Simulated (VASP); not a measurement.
# P: relaxation of cell and atoms with PBE

The system is P.

```xyz
6
Lattice="2.9860 0.0000 0.0000 -1.4930 2.5859 0.0000 0.0000 0.0000 14.7862" Properties=species:S:1:pos:R:3 pbc="T T T"
P     1.9470    1.7590   13.5512
P     0.4891    0.8067    3.6937
P     2.0428    0.0202    8.6224
P    -1.0039    1.7793    6.1638
P     0.5499    2.5657    1.2350
P     0.4540    0.8269   11.0925
```

- Program: VASP 6.6.1
- Task: relaxation of cell and atoms
- Functional: PBE
- Potentials or basis: VASP PAW PBE potentials, release 64 (P)
- Cutoff: 600 eV
- k mesh: 6 × 6 × 2
- Occupations: gaussian, width 0.1 eV
- Spin: no spin polarisation
- Dipole correction: no
- Further INCAR settings: ALGO = Normal; EDIFF = 1e-06; IBRION = 2; EDIFFG = -0.04; NSW = 90; ISIF = 3

```
Relaxed volume                        : 14.26 Å³/atom
Relaxed cell                          : a = 2.595 Å, b = 2.595 Å, c = 14.677 Å, α = 90.00°, β = 90.00°, γ = 120.00°
Space group after relaxing (to 0.1 Å) : P6/mmm (No. 191)
Energy gained by relaxing             : 606.7 meV/atom
Ionic steps                           : 57
Pressure after relaxing               : 0.1 GPa
Largest force after relaxing          : 0.038 eV/Å
```

Forces on the atoms (eV/Å):
```
P    0.009  0.012 -0.035
P   -0.015  0.002 -0.035
P    0.005 -0.014 -0.035
P   -0.015 -0.002  0.035
P    0.005  0.014  0.035
P    0.009 -0.012  0.035
```

Stress tensor (GPa, compression positive):
```
 0.26  0.00  0.00
 0.00  0.26  0.00
 0.00  0.00 -0.10
```

The path:
```csv
step,energy change (eV),largest force (eV/Å),pressure (GPa),volume (Å³)
1,0.0000,0.1389,-15.20,114.17
3,-1.6042,0.1724,0.02,87.07
5,-1.6351,0.2256,0.21,86.84
7,-1.6369,0.2946,1.24,86.46
9,-1.6494,0.3176,1.21,86.48
11,-1.7203,0.3946,1.12,86.56
13,-1.9786,0.6894,5.20,86.81
15,-1.9970,0.4672,3.90,86.77
17,-2.2007,0.6134,0.52,91.26
19,-2.4394,0.5590,-4.31,99.00
21,-2.6239,0.4587,-11.64,103.88
23,-2.9973,0.3159,-9.26,101.55
25,-3.3212,0.2225,-0.48,88.79
27,-3.4580,0.1442,-3.62,91.58
29,-3.5390,0.1676,-2.83,90.60
31,-3.5539,0.1798,0.10,87.69
33,-3.5595,0.1528,-0.71,88.30
35,-3.5663,0.1428,-0.52,88.03
37,-3.5770,0.2406,1.43,86.34
39,-3.5881,0.0972,1.74,85.57
41,-3.6035,0.1114,0.98,86.22
43,-3.6170,0.0481,-0.89,87.41
45,-3.6250,0.1001,-0.58,86.49
47,-3.6300,0.0843,0.45,85.37
49,-3.6341,0.0504,0.29,85.45
51,-3.6356,0.0417,-0.33,85.98
53,-3.6376,0.0478,0.13,85.58
55,-3.6392,0.0460,0.25,85.46
57,-3.6399,0.0381,0.14,85.56
```

Final structure:
```
P
1.0
     2.59456    0.00000    0.00000
    -1.29728    2.24695    0.00000
     0.00000    0.00000   14.67676
P
6
Cartesian
  1.2844 2.2364 13.4582
  -1.2817 2.2411 3.6737
  -0.0027 0.0164 8.5659
  0.0155 0.0059 6.1108
  1.2946 2.2306 1.2186
  2.5817 0.0105 11.0031
```

Levels at points of the mesh, in eV from the Fermi level:
```
           k point  band 11  band 12  band 13  band 14  band 15  band 16  band 17  band 18
(0.00, 0.00, 0.00)    -0.83     4.47     6.07     6.07     6.43     6.53     6.53     6.53
(0.50, 0.00, 0.00)    -6.51    -5.48    -4.78    -1.39    -1.39     0.96     1.89     2.38
(0.00, 0.00, 0.50)     2.13     2.13     6.19     6.19     6.19     6.19     7.05     7.10
(0.50, 0.00, 0.50)    -5.88    -5.88    -3.49    -3.49     0.89     0.99     1.68     1.69
```

Wall time 31 min on 1 thread of Intel Xeon 8259CL, with other jobs on the host, peak memory 0.26 GiB.

Caveat: the k points lie up to 0.47 Å⁻¹ apart in the final cell; the volume moved by over 15 % at a fixed basis, so the end points are rough; the highest band isn't always empty, so the run may have too few bands.

A closer look at the VASP input:

The output of the VASP run above holds a warning:

```
Your highest band is occupied at some k-points! Unless you are
performing a calculation for an insulator or semiconductor, without
unoccupied bands, you have included TOO FEW BANDS!! Please increase
the parameter NBANDS in file INCAR to ensure that the highest band
is unoccupied at all k-points. It is always recommended to include
a few unoccupied bands to accelerate the convergence of
molecular-dynamics runs (even for insulators or semiconductors),
since the presence of unoccupied bands improves wavefunction
prediction and helps to suppress 'band-crossings'.
```

With 19 bands the highest one wasn't always empty. A run without an empty band can't tell whether further states should be occupied, and if they should, its results are off.

The run was repeated with this line in the INCAR, all else as before:

```
NBANDS = 27
```

The warning no longer appears.

|  | first run | second run |
| --- | --- | --- |
| energy per atom, σ → 0 (eV) | -4.9235 | -4.9492 |
| relaxed volume per atom (Å³) | 14.26 | 14.48 |
| relaxed length of the first cell vector (Å) | 2.595 | 2.603 |
| relaxed length of the third cell vector (Å) | 14.677 | 14.811 |

With the change the energy per atom falls by 0.0257 eV and the relaxed volume per atom grows by 0.22 Å³ (1.5 %). A relaxation stops anywhere within its force threshold, so in a soft cell part of that change may come from there. As far as this setting goes, the second run's values are the better ones. But the second run ends far from its input cell, whose plane waves it kept, so it should be relaxed again from there. The other settings and the input cell are as before, and weren't tested.

Both runs used VASP 6.6.1, the later one in a build with local bug fixes that don't change this comparison. The second took 18 min on one core of an Intel Xeon 6975P-C, on a shared host.

The run was started with:

```sh
cat potpaw_PBE.64/P/POTCAR > POTCAR
mpirun -np 1 vasp_std > vasp.out
```
